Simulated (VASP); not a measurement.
# GW on CaO (Lime), part 5 of 5

Aim: the quasiparticle gap of CaO (Lime), and what it costs to get it. The cell is of the rock-salt type, one of the forms listed for this formula. The start is a cell from a database of measured crystal structures.

VASP 6.6.1, plane waves and PAW; the level of theory is named at each step.

So far, quasiparticle gap on the mesh (eV): step 4 (evGW0, evGW0 on PBE) 6.45; step 5 (evGW, evGW on PBE) 7.27; step 6 (QPGW0, QPGW0 on PBE) 6.66. Also gap on the k-mesh (eV): step 3 (empty bands, functional PBE) 3.65; step 7 (orbitals for another starting point) 3.65.

### 8. Another starting point

This step: HSE06; plane waves and PAW (Ca_sv_GW, O_GW) (VASP 6.6.1).

To see how much the result owes to its start, the ground state is made again with HSE06. EDIFF is tight for accurate orbitals, and a narrow smearing avoids fractional occupations.

Contents of INCAR:

```
SYSTEM = CaO
PREC = Accurate
ENCUT = 440
EDIFF = 1E-08
NELM = 100
ISMEAR = 0
SIGMA = 0.01
LREAL = .FALSE.
ALGO = Normal
LHFCALC = .TRUE.
AEXX = 0.25
GGA = PE
HFSCREEN = 0.2
LASPH = .TRUE.
NBANDS = 14
PRECFOCK = Fast
LORBIT = 11
LWAVE = .TRUE.
LCHARG = .FALSE.
KPAR = 8
```

Contents of POSCAR:

```
CaO
1.0
    0.0000000000      2.4065000000      2.4065000000
    2.4065000000      0.0000000000      2.4065000000
    2.4065000000      2.4065000000      0.0000000000
Ca O
1 1
Direct
    0.0000000000      0.0000000000      0.0000000000
    0.5000000000      0.5000000000      0.5000000000
```

Contents of KPOINTS:

```
Automatic mesh
0
Gamma
4 4 4
0 0 0
```

The projector-augmented-wave data sets are Ca_sv_GW and O_GW (PBE family, release 64).

The run starts from files that an earlier step left in the folder.

On the command line:

```
> mpirun -np 8 vasp_std
```

The program printed:

```text
[banner, memory and clock lines left out]
running    8 mpi-ranks, on    1 nodes
 distrk:  each k-point on    1 cores,    8 groups
 distr:  one band on    1 cores,    1 groups

 POSCAR found type information on POSCAR CaO
 POSCAR found :  2 types and       2 ions
 [... a notice as in an earlier step ...]

 LDA part: xc-table for (Slater+PW92), standard interpolation
 found WAVECAR, reading the header
 POSCAR, INCAR and KPOINTS ok, starting setup
 FFT: planning ... GRIDC
 FFT: planning ... GRID_SOFT
 FFT: planning ... GRID
 reading WAVECAR
 the WAVECAR file was read successfully
 initial charge from wavefunction
 entering main loop
       N       E                     dE             d eps       ncg     rms          rms(c)
DAV:   1    -0.208317616274E+02   -0.20832E+02   -0.26956E-01   320   0.115E+01    0.114E+00
DAV:   2    -0.208259210426E+02    0.58406E-02   -0.32038E-02   342   0.238E+00    0.584E-01
DAV:   3    -0.208253187345E+02    0.60231E-03   -0.41124E-03   332   0.733E-01    0.382E-01
DAV:   4    -0.208246989589E+02    0.61978E-03   -0.78140E-04   272   0.422E-01    0.222E-01
DAV:   5    -0.208245708682E+02    0.12809E-03   -0.34011E-04   350   0.230E-01    0.132E-01
DAV:   6    -0.208245258196E+02    0.45049E-04   -0.18983E-05   352   0.731E-02    0.726E-02
DAV:   7    -0.208245132885E+02    0.12531E-04   -0.82411E-06   350   0.369E-02    0.401E-02
DAV:   8    -0.208245104204E+02    0.28681E-05   -0.26256E-06   296   0.269E-02    0.233E-02
DAV:   9    -0.208245096900E+02    0.73038E-06   -0.10221E-06   290   0.165E-02    0.131E-02
DAV:  10    -0.208245096195E+02    0.70522E-07   -0.30322E-07   342   0.803E-03    0.706E-03
DAV:  11    -0.208245096536E+02   -0.34096E-07   -0.78577E-08   320   0.440E-03    0.407E-03
DAV:  12    -0.208245097070E+02   -0.53471E-07   -0.31725E-08   290   0.268E-03    0.237E-03
DAV:  13    -0.208245097402E+02   -0.33141E-07   -0.94848E-09   172   0.158E-03    0.132E-03
DAV:  14    -0.208245097586E+02   -0.18436E-07   -0.64046E-09   130   0.137E-03    0.902E-04
DAV:  15    -0.208245097690E+02   -0.10431E-07   -0.39041E-09   154   0.111E-03    0.450E-04
DAV:  16    -0.208245097719E+02   -0.28626E-08   -0.28806E-09   130   0.983E-04
   1 F= -.20824510E+02 E0= -.20824510E+02  d E =-.922632-141
 writing wavefunctions
```

Wall time 14 s (8 MPI ranks of Intel Xeon Platinum 8559C (Emerald Rapids), shared host); peak memory 1.7 GiB; 1.7 min of CPU time.

From OUTCAR (step 8):

```text
   k-points           NKPTS =      8   k-points in BZ     NKDIM =     64   number of bands    NBANDS=     14

   NELECT =      16.0000    total number of electrons

  exchange ACFDT corr.  =         0.00000000  see jH, gK, PRB 81, 115126

 E-fermi :   3.6881

 k-point     1 :       0.0000    0.0000    0.0000
  band No.  band energies     occupation
    ...
      4     -16.0025      2.00000
      5     -13.5063      2.00000
      6       3.5101      2.00000
      7       3.5101      2.00000
      8       3.5102      2.00000
      9       9.7472      0.00000
     10      11.7221      0.00000
     11      11.7221      0.00000
     12      11.7221      0.00000
     13      13.3345      0.00000
    ...

 POSITION                                       TOTAL-FORCE (eV/Angst)
 -----------------------------------------------------------------------------------
      0.00000      0.00000      0.00000        -0.000000     -0.000000      0.000000
      2.40650      2.40650      2.40650         0.000000      0.000000     -0.000000
 -----------------------------------------------------------------------------------
    total drift:                               -0.000001     -0.000001     -0.000001

  FREE ENERGIE OF THE ION-ELECTRON SYSTEM (eV)
  ---------------------------------------------------
  free  energy   TOTEN  =       -20.8245097719 eV

  energy  without entropy=      -20.8245097719  energy(sigma->0) =      -20.82450977

[... 7 parts as in an earlier step ...]

[... 9 further parts left out ...]
```

The k-mesh is coarse for exact exchange; levels may shift by about 0.1 eV on a finer one. The PAW data sets were made with PBE, which is usual practice but a small mismatch for other functionals.

This step gave:

| Item | Value |
| --- | --- |
| free energy (TOTEN) | -20.82 eV |
| Fermi energy | 3.688 eV |
| gap on the k-mesh | 5.343 eV |
| least direct gap on the k-mesh | 5.774 eV |

### 9. Empty bands, functional HSE06

ALGO = Exact makes the empty bands from the converged ground state in one step. LOPTICS writes the k-derivatives of the orbitals (WAVEDER), which give the long-wavelength limit of the screening.

Contents of INCAR:

```
SYSTEM = CaO
PREC = Accurate
ENCUT = 440
ISMEAR = 0
SIGMA = 0.01
LREAL = .FALSE.
LHFCALC = .TRUE.
AEXX = 0.25
GGA = PE
HFSCREEN = 0.2
LASPH = .TRUE.
NBANDS = 184
PRECFOCK = Fast
ALGO = Exact
NELM = 1
LWAVE = .TRUE.
LCHARG = .FALSE.
LOPTICS = .TRUE.
NEDOS = 1000
CSHIFT = 0.1
```

POSCAR is that of step 8.

KPOINTS is that of step 8.

The run starts from files that an earlier step left in the folder.

On the command line:

```
> mpirun -np 8 vasp_std
```

The program printed:

```text
[... set-up lines as in an earlier step ...]
 entering main loop
       N       E                     dE             d eps       ncg     rms          rms(c)
DIA:   1    -0.208245097788E+02   -0.20825E+02    0.00000E+00     0   0.000E+00
   1 F= -.20824510E+02 E0= -.20824510E+02  d E =-.251936E-83
 writing wavefunctions
 optical routines
 imaginary and real dielectric function
 recalculating local potential from charge density
 direction            1
 direction            2
 direction            3
```

Wall time 26 s (8 MPI ranks); peak memory 1.8 GiB.

Parts of OUTCAR (step 9):

```text
 POSITION                                       TOTAL-FORCE (eV/Angst)
 -----------------------------------------------------------------------------------
      0.00000      0.00000      0.00000        -0.000000      0.000000     -0.000000
      2.40650      2.40650      2.40650         0.000000     -0.000000      0.000000
 -----------------------------------------------------------------------------------
    total drift:                               -0.000000     -0.000000     -0.000000

  FREE ENERGIE OF THE ION-ELECTRON SYSTEM (eV)
  ---------------------------------------------------
  free  energy   TOTEN  =       -20.8245097788 eV

  energy  without entropy=      -20.8245097788  energy(sigma->0) =      -20.82450978

[... 2 parts as in an earlier step ...]

[... 1 further part left out ...]
[key lines of the parts left out:]
E-fermi :   3.6459
```

### 10. G0W0

This step: G0W0 on HSE06; plane waves and PAW (Ca_sv_GW, O_GW) (VASP 6.6.1).

G0W0 keeps orbitals and screening fixed and shifts each of the lowest NBANDSGW levels once.

Contents of INCAR:

```
SYSTEM = CaO
PREC = Accurate
ENCUT = 440
ISMEAR = 0
SIGMA = 0.01
LREAL = .FALSE.
LHFCALC = .TRUE.
AEXX = 0.25
GGA = PE
HFSCREEN = 0.2
LASPH = .TRUE.
NBANDS = 184
PRECFOCK = Fast
ALGO = EVGW0
NELMGW = 1
ENCUTGW = 200
NOMEGA = 64
NBANDSGW = 16
LWAVE = .FALSE.
LCHARG = .FALSE.
```

POSCAR is that of step 9.

KPOINTS is that of step 9.

The run starts from files that an earlier step left in the folder.

On the command line:

```
> mpirun -np 8 vasp_std
```

The program printed:

```text
[banner, memory and clock lines left out]
running    8 mpi-ranks, on    1 nodes
 distrk:  each k-point on    8 cores,    1 groups
 distr:  one band on    1 cores,    8 groups

 POSCAR found type information on POSCAR CaO
 POSCAR found :  2 types and       2 ions
 [... a notice as in an earlier step ...]

 [... a notice as in an earlier step ...]

 LDA part: xc-table for (Slater+PW92), standard interpolation
 found WAVECAR, reading the header
 POSCAR, INCAR and KPOINTS ok, starting setup
 FFT: planning ... GRIDC
 FFT: planning ... GRID_SOFT
 FFT: planning ... GRID
 reading WAVECAR
 the WAVECAR file was read successfully
 initial charge from wavefunction
 available memory per node:    140.16 GB, setting MAXMEM to    143524

 The Fermi energy was updated, please check that it is located mid-gap
 values below the HOMO (VB) or above the LUMO (CB) will cause erroneous energies
 E-fermi :   6.1819

 calculate exact exchange contribution
 the WAVEDER file was read successfully
energies w=
    0.000    0.000    1.047    0.000    2.092    0.000    3.132    0.000
    4.166    0.000    5.190    0.000    6.205    0.000    7.207    0.000
    8.198    0.000    9.175    0.000   10.138    0.000   11.089    0.000
   12.026    0.000   12.951    0.000   13.864    0.000   14.767    0.000
   15.660    0.000   16.545    0.000   17.423    0.000   18.296    0.000
   19.166    0.000   20.034    0.000   20.903    0.000   21.773    0.000
   22.648    0.000   23.530    0.000   24.421    0.000   25.323    0.000
   26.240    0.000   27.174    0.000   28.128    0.000   29.106    0.000
   30.112    0.000   31.149    0.000   32.223    0.000   33.339    0.000
   34.501    0.000   35.719    0.000   36.998    0.000   38.348    0.000
   39.777    0.000   41.299    0.000   42.927    0.000   44.676    0.000
   46.566    0.000   48.618    0.000   50.863    0.000   53.330    0.000
   56.063    0.000   59.112    0.000   62.541    0.000   66.433    0.000
   70.893    0.000   76.063    0.000   82.130    0.000   89.355    0.000
   98.106    0.000  108.924    0.000  122.632    0.000  140.555    0.000
  164.960    0.000  200.083    0.000  254.868    0.000  351.996    0.000
 responsefunction array rank=     192
 LDA part: xc-table for (Slater+PW92), standard interpolation

 min. memory requirement per mpi rank    115.7 MB, per node    925.4 MB

 allocating   8 responsefunctions rank=   192
 shmem allocating  64 responsefunctions rank=   192
 response function shared by NCSHMEM nodes    1
 Doing            8  frequencies on each core in blocks of           64
NQ=   1    0.0000    0.0000    0.0000,
|.........|.........|.........|.........|.........|.........|.........|.........
 performed        227000 updates of chi_q(r,r)
 total number of BLAS operations         51.94 Gflops
NQ=   2    0.2500    0.0000    0.0000,
|.........|.........|.........|.........|.........|.........|.........|.........
 performed        666000 updates of chi_q(r,r)
 total number of BLAS operations        162.04 Gflops
NQ=   3    0.5000    0.0000    0.0000,
|.........|.........|.........|.........|.........|.........|.........|.........
 performed        999000 updates of chi_q(r,r)
 total number of BLAS operations        248.44 Gflops
NQ=   4    0.2500    0.2500    0.0000,
|.........|.........|.........|.........|.........|.........|.........|.........
 performed       1397000 updates of chi_q(r,r)
 total number of BLAS operations        349.34 Gflops
NQ=   5    0.5000    0.2500    0.0000,
|.........|.........|.........|.........|.........|.........|.........|.........
 performed       1930000 updates of chi_q(r,r)
 total number of BLAS operations        493.84 Gflops
NQ=   6   -0.2500    0.2500    0.0000,
|.........|.........|.........|.........|.........|.........|.........|.........
 performed       2404000 updates of chi_q(r,r)
 total number of BLAS operations        616.86 Gflops
NQ=   7    0.5000    0.5000    0.0000,
|.........|.........|.........|.........|.........|.........|.........|.........
 performed       2713000 updates of chi_q(r,r)
 total number of BLAS operations        706.32 Gflops
NQ=   8   -0.2500    0.5000    0.2500,
|.........|.........|.........|.........|.........|.........|.........|.........
 performed       3116000 updates of chi_q(r,r)
 total number of BLAS operations        806.43 Gflops
 resolving degeneracies of screened two electron integrals

 calculate QP shifts <psi_nk| G(iteration)W_0 |psi_nk>: iteration 1
 entering main loop
```

Elapsed: 13 s, on 8 MPI ranks; peak memory 2.2 GiB; 98 s of CPU time.

OUTCAR, selected parts (step 10):

```text
   NELECT =      16.0000    total number of electrons

 E-fermi :   6.1819

 QP shifts <psi_nk| G(iteration)W_0 |psi_nk>: iteration 1
 for sc-GW calculations column KS-energies equals QP-energies in previous step
 and V_xc(KS)=  KS-energies - (<T + V_ion + V_H > + <T+V_H+V_ion>^1  + <V_x>^1)
 k-point   1 :       0.0000    0.0000    0.0000
  band No.  KS-energies  QP-energies   sigma(KS)   V_xc(KS)     V^pw_x(r,r')   Z            occupation Imag(sigma)
    ...
      5     -13.5063     -13.9824     -22.7321     -22.0544     -30.7585       0.7027       2.0000       0.8135
      6       3.5102       3.1112     -20.8439     -20.3361     -24.5322       0.7857       2.0000       0.1239
      7       3.5102       3.1112     -20.8439     -20.3361     -24.5322       0.7857       2.0000       0.1239
      8       3.5102       3.1112     -20.8439     -20.3361     -24.5322       0.7857       2.0000       0.1239
      9       9.7473      10.2343      -9.6300     -10.2038      -5.9242       0.8488       0.0000      -0.0878
     10      11.7222      13.0447     -10.5889     -12.1694      -6.2595       0.8368       0.0000      -0.1169
     11      11.7222      13.0447     -10.5889     -12.1694      -6.2595       0.8368       0.0000      -0.1169
     12      11.7222      13.0447     -10.5889     -12.1694      -6.2595       0.8368       0.0000      -0.1169
    ...

 k-point   2 :       0.2500    0.0000    0.0000
  band No.  KS-energies  QP-energies   sigma(KS)   V_xc(KS)     V^pw_x(r,r')   Z            occupation Imag(sigma)
    ...
      5     -12.7245     -13.3742     -23.6410     -22.7463     -30.8270       0.7262       2.0000       0.7189
      6       1.9156       1.3675     -18.7405     -18.0400     -22.3085       0.7826       2.0000       0.1421
      7       2.8382       2.4143     -20.0843     -19.5430     -23.7461       0.7832       2.0000       0.1306
      8       2.8382       2.4143     -20.0843     -19.5430     -23.7461       0.7832       2.0000       0.1306
      9      11.6135      12.5852      -9.8925     -11.0487      -5.7256       0.8404       0.0000      -0.1129
     10      12.0254      12.8227     -11.6451     -12.6098      -7.8488       0.8265       0.0000      -0.1047
     11      12.7734      14.2236     -11.2061     -12.9581      -6.7086       0.8278       0.0000      -0.1332
     12      12.7734      14.2236     -11.2061     -12.9581      -6.7086       0.8278       0.0000      -0.1332
    ...

[... 8 parts as in an earlier step ...]

[... 8 further parts left out ...]
```

Numbers from this step:

```yaml
quasiparticle_gap_on_the_mesh: 6.633 eV
smallest_direct_quasiparticle_gap_on_the_mesh: 7.116 eV
gap_of_the_starting_orbitals_on_the_mesh: 5.343 eV
```

GW takes the gap from 5.343 to 6.633 eV. That is +720 meV against the one-shot pass on PBE. The value holds for 184 bands, ENCUTGW = 200 eV and this mesh, and isn't shown to be converged in them.

### 11. Summary

This step: GW series: evGW0 on PBE, evGW on PBE, QPGW0 on PBE, G0W0 on HSE06; plane waves and PAW (VASP 6.6.1).

This step runs nothing: it gathers the runs above.

Cost is wall time times ranks on a shared host, with the step that makes the empty bands. GW runs:

| level | bands | ENCUTGW (eV) | NOMEGA | k mesh | starting gap (eV) | quasiparticle gap (eV) | direct gap (eV) | cost (core minutes) |
| --- | --- | --- | --- | --- | --- | --- | --- | --- |
| evGW0 on PBE | 184 | 200 | 64 | 4x4x4 | 3.647 | 6.448 | 6.757 | 6.56 |
| evGW on PBE | 184 | 200 | 64 | 4x4x4 | 3.647 | 7.274 | 7.548 | 5.63 |
| QPGW0 on PBE | 184 | 200 | 64 | 4x4x4 | 3.647 | 6.661 | 7.1 | 15.63 |
| G0W0 on HSE06 | 184 | 200 | 64 | 4x4x4 | 5.343 | 6.633 | 7.116 | 5.2 |

### 12. Outcome

```yaml
evgw0_on_pbe_184_bands_encutgw_200_ev_nomega_64_mesh_4x4x4: 3.647 → 6.448 eV
evgw_on_pbe_184_bands_encutgw_200_ev_nomega_64_mesh_4x4x4: 3.647 → 7.274 eV
qpgw0_on_pbe_184_bands_encutgw_200_ev_nomega_64_mesh_4x4x4: 3.647 → 6.661 eV
g0w0_on_hse06_184_bands_encutgw_200_ev_nomega_64_mesh_4x4x4: 5.343 → 6.633 eV
```

In words: evGW0 gives a quasiparticle gap of 6.448 eV on the mesh, 2.80 eV over the PBE gap on the same mesh. On mesh and path the starting valence top lies at Γ and the conduction bottom at (0.5, 0.5, 0), so the starting gap is indirect. Both points lie on the GW mesh. Over the final values of the levels run here the gap spans 6.45 to 7.27 eV. In evGW0 the first pass, which is the one-shot result, gives 5.913 eV and pass 4 gives 6.448 eV; the last pass changed the gap by +17 meV, so more passes would move it further. In evGW the first pass, which is the one-shot result, gives 5.913 eV and pass 4 gives 7.274 eV; the last pass changed the gap by +103 meV, so more passes would move it further. In QPGW0 the first pass gives 5.857 eV and pass 4 gives 6.661 eV; the last pass changed the gap by +112 meV, so more passes would move it further. One-shot gaps: 5.913 eV from PBE and 6.633 eV from HSE06. The starting gaps span 1.70 eV and the one-shot gaps 0.72 eV. Bands, response cutoff and mesh weren't tested for convergence. On a mesh this coarse the value is a test of cost more than a converged gap. Not tabulated here, as repeats of values shown or as unfit to read for their mesh, reference level or band range: eps2 curves (empty bands); eps1 curves and static values (empty bands); gaps (empty bands).

### Going back to the frequency grid

The main run discussed here is shown in an earlier part, not in this one.

The frequency grid of the run of evGW0 on PBE for CaO with 184 bands and a gap of 6.448 eV drew no warning, which doesn't mean that it is fine enough. With NOMEGA = 64 and the range left to VASP, the grid reaches 322 eV, and near 10 eV its points lie 0.89 eV apart. Unless CSHIFT is set, fewer frequencies also mean a wider broadening of the response, and a wide broadening shifts the quasiparticle levels.

The rerun takes more frequencies, sets the end of the grid's dense part (OMEGAMAX), and fixes CSHIFT so that grid and broadening can be tested one at a time. After a fresh ground state and empty bands, the GW step runs with these changes:

```diff
-NOMEGA = 64
+NOMEGA = 384
+MAXMEM = 1400
+OMEGAMAX = 30
+CSHIFT = 0.2
```

MAXMEM only caps each rank's memory. Started by `mpirun -np 8 vasp_std`, it gives these band edges in OUTCAR:

```text
 k-point   1 :       0.0000    0.0000    0.0000
  band No. old QP-enery  QP-energies   sigma(KS)   T+V_ion+V_H  V^pw_x(r,r')   Z            occupation Imag(sigma)
    ...
      8       3.3031       3.2924     -20.4536      23.7424     -24.4870       0.7482       2.0000       0.0408
    ...
 k-point   7 :       0.5000    0.5000    0.0000
  band No. old QP-enery  QP-energies   sigma(KS)   T+V_ion+V_H  V^pw_x(r,r')   Z            occupation Imag(sigma)
    ...
      9       9.6968       9.7012      -9.8036      19.5056      -5.5867       0.8300       0.0000      -0.0390
```

All runs of the test:

| run | NOMEGA | OMEGAMAX (eV) | CSHIFT (eV) | spacing near 10 eV (eV) | gap (eV) | wall time |
| --- | --- | --- | --- | --- | --- | --- |
| first run | 64 | default | default | 0.89 | 6.448 | 47 s |
| the same again | 64 | default | default | 0.89 | 6.448 | 79 s |
| test | 192 | 30 | 0.4 | 0.30 | 6.432 | 1.8 min |
| test | 192 | 30 | 0.2 | 0.30 | 6.416 | 1.7 min |
| rerun | 384 | 30 | 0.2 | 0.15 | 6.409 | 2.7 min |

Doubling the grid from 192 to 384 points moves the gap by 7 meV. Halving the broadening from 0.4 to 0.2 eV moves it by 16 meV. The rerun is thus converged in the frequency integration to about 0.02 eV. The first run was on 8 MPI ranks of Intel Xeon Platinum 8559C (Emerald Rapids), shared host. The new runs used another build of VASP 6.6.1, on 8 MPI ranks of AMD EPYC (Zen 4) in a virtual machine, shared host.

Each of these GW runs was repeated in this way:

| run | first gap (eV) | rerun (eV) | change (eV) | direct gap (eV) | NOMEGA | last doubling (eV) | wall time, on various hosts |
| --- | --- | --- | --- | --- | --- | --- | --- |
| evGW0 on PBE | 6.448 | 6.409 | -0.039 | 6.757 → 6.720 | 64 → 384 | -0.007 | 47 s (8 ranks) → 2.7 min (8 ranks) |
| evGW on PBE | 7.274 | 7.255 | -0.018 | 7.548 → 7.527 | 64 → 384 | -0.009 | 40 s (8 ranks) → 3.2 min (8 ranks) |
| QPGW0 on PBE | 6.661 | 6.629 | -0.032 | 7.100 → 7.074 | 64 → 768 (with CSHIFT = 0.4) | 0.000 | 1.9 min (8 ranks) → 9.2 min (8 ranks) |
| G0W0 on HSE06 (step 10) | 6.633 | 6.615 | -0.018 | 7.116 → 7.101 | 64 → 384 | -0.005 | 13 s (8 ranks) → 70 s (8 ranks) |

The gaps move by -0.039 to -0.018 eV. The reruns' values replace the first ones, but for the doubts below. Any other number above that rests on the quasiparticle levels is still that of the coarse grid. The reruns keep the bands, response cutoff and k mesh of the first, so they say nothing about convergence in those.

- EvGW on PBE. The last of its 4 passes still moves the gap by 0.10 eV, so it hasn't reached self-consistency.
- QPGW0 on PBE. Iterated levels are sensitive to grid and broadening: over the finer runs of its series the gap ranges from 6.63 to 6.70 eV and the direct gap from 7.07 to 7.13 eV, so the rerun's is at least that uncertain. The last of its 4 passes still moves the gap by 0.10 eV, so it hasn't reached self-consistency.

[Lines on the potential files, build, host, timing and source positions are cut from VASP's logs without a mark.]

[Logs are printed without paths, hosts, clocks, repeated set-up lines and the standing remarks that a program may print on its own settings, such as how far it seeks lower states.]

[Hosts, paths, dates, database ids (printed as entryN), source tags and the programs' standing remarks are cut or masked in the printed files.]

[Pressures printed for these runs are not shown converged in the cutoff: they can be off by several GPa and have the wrong sign.]
